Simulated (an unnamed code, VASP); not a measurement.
# Cross-check of PtSe2 between VASP and the unnamed code

One calculation is typed for both programs; each brings its own data sets. How far apart do they land? The cell is taken from a series of runs on this material, whose earlier steps may have relaxed, scaled, displaced or heated it; both programs get it as it stands.

Program: the unnamed code. Level of theory: plane waves, with VASP 6.6.1 beside it; PBE. Results are calculated unless marked as measured.

### 1. Set-up

The cell holds 3 atoms: 1 Pt and 2 Se. Its edges and angles: a = 3.708 Å, b = 3.708 Å, c = 30.460 Å, α = 90.0°, β = 90.0°, γ = 120.0°. Vacuum lies along c.

### 2. The unnamed code: zone-centre phonons, PBE

The unnamed code runs on its PAW soft_1 files.

Second derivatives magnify differences that forces hide, and they need a tight electronic threshold.

File input.yaml:

```yaml
crystal:
  lattice:
    - [3.7083653215, 0.0, 0.0]
    - [-1.8541826607, 3.2115385749, 0.0]
    - [0.0, 0.0, 30.46]
  atoms:
    - { symbol: Pt, position: [0.3333333333, 0.6666666667, 0.3282994091] }
    - { symbol: Se, position: [0.6666666667, 0.3333333333, 0.3752284286] }
    - { symbol: Se, position: [0.6666666667, 0.3333333333, 0.2813703896] }
  periodic: [true, true, false]
kpoints:
  mp_grid: { grid: [15, 15, 1] }
hamiltonian:
  xc: pbe
  pseudopotentials: { kind: paw, paw: { folder: soft_1 } }
scf:
  occupations: { method: methfessel_paxton, width: 0.2 }
output:
  eigenvalues: true
phonons:
  method: dfpt
```

The run is started by

```bash
$ dft run input.yaml --threads 4 --pin off --max-ram 16384MiB --backend cpu --events-out ev --progress --plain --runs-dir out
```

Numbers of over 12 decimals in the logs are rounded to 6 here.

The log of the run:

```text
Warning: crystal.symmetry: narrowed to the stabiliser of the run's FFT grids — unitary ops 12 → 6. A phonons.method: dfpt run fills in the rows of the dynamical matrix that it does not solve by its symmetry operations, which is exact only for operations that map its FFT grids onto themselves: filled in by any other, the frequencies could depend on the order in which like atoms are typed, or, by more than the grids' own error, on where the crystal sits among the grids' points. Excluded: 6 operations. The run can therefore solve more perturbations, solve them on more k-points, or both, and cost more. [rest of the remark cut]
Engine: dft, aarch64-unknown-linux-gnu
Pseudopotentials: kind: paw
Pseudopotential: Pt, paw, valence charge 18, recommended cutoff 420 eV (normal), soft_1/Pt.paw
Pseudopotential: Se, paw, valence charge 16, recommended cutoff 420 eV (normal), soft_1/Se.paw
Functional definition: PBE
  parameter kappa = 0.804
  parameter beta = 0.066725
  exchange = pbe_x(kappa = kappa, mu = beta*pi^2/3)
  correlation = pbe_c(beta = beta)
Crystal: 3 atoms, lattice volume = 362.765 Å³
Basis set: ecut = 420 eV, 7121 PW (Γ), exchange–correlation on 50×50×432 points (8 copies of the dense FFT grid, shifted against one another)
Bands: 30, of which v1, the nominal top of the filled ones, is band 25 counted from 1 (24 counted from 0)
Symmetry: 12 space group operations
k-points: 64 of 225 (irreducible under 2 space group operations, time reversal used)
Non-local potential: Pt, projectors of the file, l = 0: 3, l = 1: 2, l = 2: 2, l = 3: 1
Non-local potential: Se, projectors of the file, l = 0: 2, l = 1: 2, l = 2: 3, l = 3: 1
PAW form: soft (Blöchl's): semilocal exchange-correlation on the pseudo side does not see the compensation charge
PAW one-centre angular grid: Pt, 590 points (default); XC on 64 Gauss nodes
PAW one-centre angular grid: Se, 590 points (default); XC on 64 Gauss nodes
Initial density: superposition of atomic densities (neutral atoms: chi_scale 0, normalization atom)
Initial wavefunctions: pseudopotential atomic-orbital guess
Functional: x = pbe(κ = 0.804, μ = 0.219515), c = pbe(β = 0.066725)
SCF iter   1: F=—  HF=-23463.207350 eV  |F-HF|=—  |Δ(HF+E_count)|=         —  Δρ=2.73e-2  dr2=2.92e0  ethr=3.10e-3  ⟨swp⟩=11.1  Hψ=10881  notcnv=0
preconditioner: auto → LDOS  [metal: Δε(μ)=0.017 eV  Ē_g=8.755 eV  σ=0.200 eV  W_gap=0.07  n_scr=24 (ndim 8)  ℏωp=9.1 eV  f_vac=0.783  D(μ)=2.59/eV (n_scr^D=10)  β→1.0]
SCF iter   2: F=—  HF=-23462.763848 eV  |F-HF|=—  |Δ(HF+E_count)|=   4.44e-1  S|Δr|=    0.00e0  Δρ=7.86e-3  dr2=2.32e-1  ethr=3.10e-3  ⟨swp⟩=3.0  Hψ=5015  notcnv=0
SCF iter   3: F=—  HF=-23462.708750 eV  |F-HF|=—  |Δ(HF+E_count)|=   5.51e-2  S|Δr|=    0.00e0  Δρ=3.50e-3  dr2=5.75e-2  ethr=4.63e-4  ⟨swp⟩=3.0  Hψ=4463  notcnv=0
SCF iter   4: F=—  HF=-23462.694284 eV  |F-HF|=—  |Δ(HF+E_count)|=   1.45e-2  S|Δr|=    0.00e0  Δρ=1.53e-3  dr2=1.03e-2  ethr=1.15e-4  ⟨swp⟩=4.0  Hψ=4898  notcnv=0
SCF iter   5: F=—  HF=-23462.692257 eV  |F-HF|=—  |Δ(HF+E_count)|=   2.03e-3  S|Δr|=    0.00e0  Δρ=2.78e-4  dr2=3.57e-4  ethr=2.07e-5  ⟨swp⟩=2.3  Hψ=2953  notcnv=0
SCF iter   6: F=—  HF=-23462.692249 eV  |F-HF|=—  |Δ(HF+E_count)|=   8.54e-6  S|Δr|=    0.00e0  Δρ=3.93e-5  dr2=9.53e-6  ethr=7.13e-7  ⟨swp⟩=3.0  Hψ=3778  notcnv=0
SCF iter   7: F=—  HF=-23462.692249 eV  |F-HF|=—  |Δ(HF+E_count)|=   1.19e-7  S|Δr|=    0.00e0  Δρ=7.34e-6  dr2=2.95e-7  ethr=1.91e-8  ⟨swp⟩=3.4  Hψ=3730  notcnv=0
SCF iter   8: F=—  HF=-23462.692344 eV  |F-HF|=—  |Δ(HF+E_count)|=   9.50e-5  S|Δr|=    0.00e0  Δρ=1.56e-6  dr2=1.77e-8  ethr=5.91e-10  ⟨swp⟩=3.5  Hψ=4203  notcnv=0
SCF iter   9: F=—  HF=-23462.692344 eV  |F-HF|=—  |Δ(HF+E_count)|=   6.71e-8  S|Δr|=    0.00e0  Δρ=4.96e-7  dr2=2.57e-9  ethr=3.53e-11  ⟨swp⟩=3.2  Hψ=4203  notcnv=0
SCF iter  10: F=—  HF=-23462.692344 eV  |F-HF|=—  |Δ(HF+E_count)|=   1.37e-8  S|Δr|=    0.00e0  Δρ=1.10e-7  dr2=8.03e-11  ethr=5.14e-12  ⟨swp⟩=3.0  Hψ=3022  notcnv=0
SCF iter  11: F=-23462.692344 eV  HF=-23462.692344 eV  |F-HF|=1.46e-11  |Δ(HF+E_count)|=  5.60e-10  S|Δr|=    0.00e0  Δρ=2.91e-8  dr2=7.37e-12  ethr=1.00e-12  ⟨swp⟩=15.3  Hψ=13973  notcnv=0
SCF 1 converged in 11 iterations: F = -23462.692344 eV  dr2 = 7.37e-12
  greatest PAW one-centre occupation: 1.000 electrons in one spin orbital (limit 2), on the Pt atom at site 0 (counted from 0), in its partial waves of l = 0
DFPT response loops at Γ: preconditioner auto → none (partly filled bands, converged f_vac=0.785); β = 0.50; Broyden in place of MSR1
SCF converged after 11 iterations
Stability not checked: this state was not tested for a lower state beside it, because cold or Methfessel-Paxton smearing, or corrected tetrahedra, fill the levels in a way that the test cannot read (fill_not_monotonic; see scf.lower_state_search)
Free energy (F): -23462.692344 eV
Harris-Foulkes:  -23462.692344 eV  (|F-HF|=1.46e-11)
Internal energy: -23462.687122 eV  (E = F + TS)
E sigma→0 (E₀):  -23462.691038 eV
Entropy (-TS):   -0.005222 eV (-1.741 meV/atom)
Fermi energy:    -4.658634 eV
Step filling:    the computed levels leave a gap of 0.0000 eV = 0.0 smearing widths at the electron count; against every level under it full and every level over it empty, smearing changes F+E_penalty+E_count by -4.985 meV and its σ→0 estimate by -3.680 meV
--- Per-component energies (eV) ---
  E_band       = -1841.285085
  E_kinetic    = 814.562566
  E_local      = -124887.408196  (includes V_loc(G=0)·N_el)
  E_nonlocal   = -502.787882
  E_hartree    = 61939.822230
  E_xc         = -400.204871
  E_vxc        = -449.001382  (∫ρ·V_xc dr)
  E_paw        = -13745.287710  (= ΣΔE_a)
  E_vpaw       = -696.294494  (= ΣTr[D̂ρ^β])
  E_aug_tail   = 0.000374  (compensation charges beyond the density's cutoff)
  E_ewald      = 53318.616367
  E_smearing   = -0.005222  (= −TS)
  E_closure    = 0.000000  (closes the sum)
  Σ components = -23462.692344   (vs F -23462.692344, Δ=0.00e0)
--- Band table (eV; the first three rows and the last of 64) ---
  k-point 0: bands = [... 21 lower, -7.0482, -5.8794, -4.1843, -4.1843, -3.9560, -3.9560, -2.3399, -0.4451, ... 1 higher]
  k-point 1: bands = [... 21 lower, -7.1014, -5.8321, -4.3593, -4.1987, -4.1398, -4.0576, -2.0279, -0.3853, ... 1 higher]
  k-point 2: bands = [... 21 lower, -7.2589, -5.7675, -4.6958, -4.6509, -4.3343, -4.0195, -1.4046 (-1.4046°), -0.2148, ... 1 higher]
  k-point 63: bands = [... 21 lower, -8.0719, -7.0335, -6.9141, -5.6135, -4.2906, -3.4400, -0.3756, 1.3556, ... 1 higher]
  ° read free of the cell's end (the report's vacuum.weakly_bound_levels)
--- Phonons (Γ-DFPT): 6 representative perturbations + reference, on 64 of 225 k-points (Σ response iterations 31) ---
  ASR residual: 7.953e-5 → 0.000e0 eV/Å²; symmetrization residual: 1.441e-5 eV/Å²
  The last average, over the group as it would stand without the narrowing to the FFT grids, took up to 9.267e-6 eV/Å² of the zone centre's force constants
  ASR residual per site (eV/Å²): 7.95e-5 3.22e-5 7.96e-6
  Γ frequencies (cm⁻¹): 0.00 0.00 0.00 94.26 94.26 99.85 99.85 119.17 188.53
  non-analytic LO–TO correction: not included (Born effective charges unavailable; polar crystals: no LO–TO splitting at Γ)
```

Elapsed: 3.3 min, on 4 threads of Arm Neoverse V1, shared host; peak memory 2.3 GiB.

(Part 1 of 2 ends here.)

[Lines on the potential files, build, host, timing and source positions are cut from VASP's logs without a mark.]

[Logs are printed without paths, hosts, clocks, repeated set-up lines and the standing remarks that a program may print on its own settings, such as how far it seeks lower states.]

[Hosts, paths, dates, database ids (printed as entryN), source tags and the programs' standing remarks are cut or masked in the printed files.]

[VASP runs that did not converge can be left out without a line of their own.]
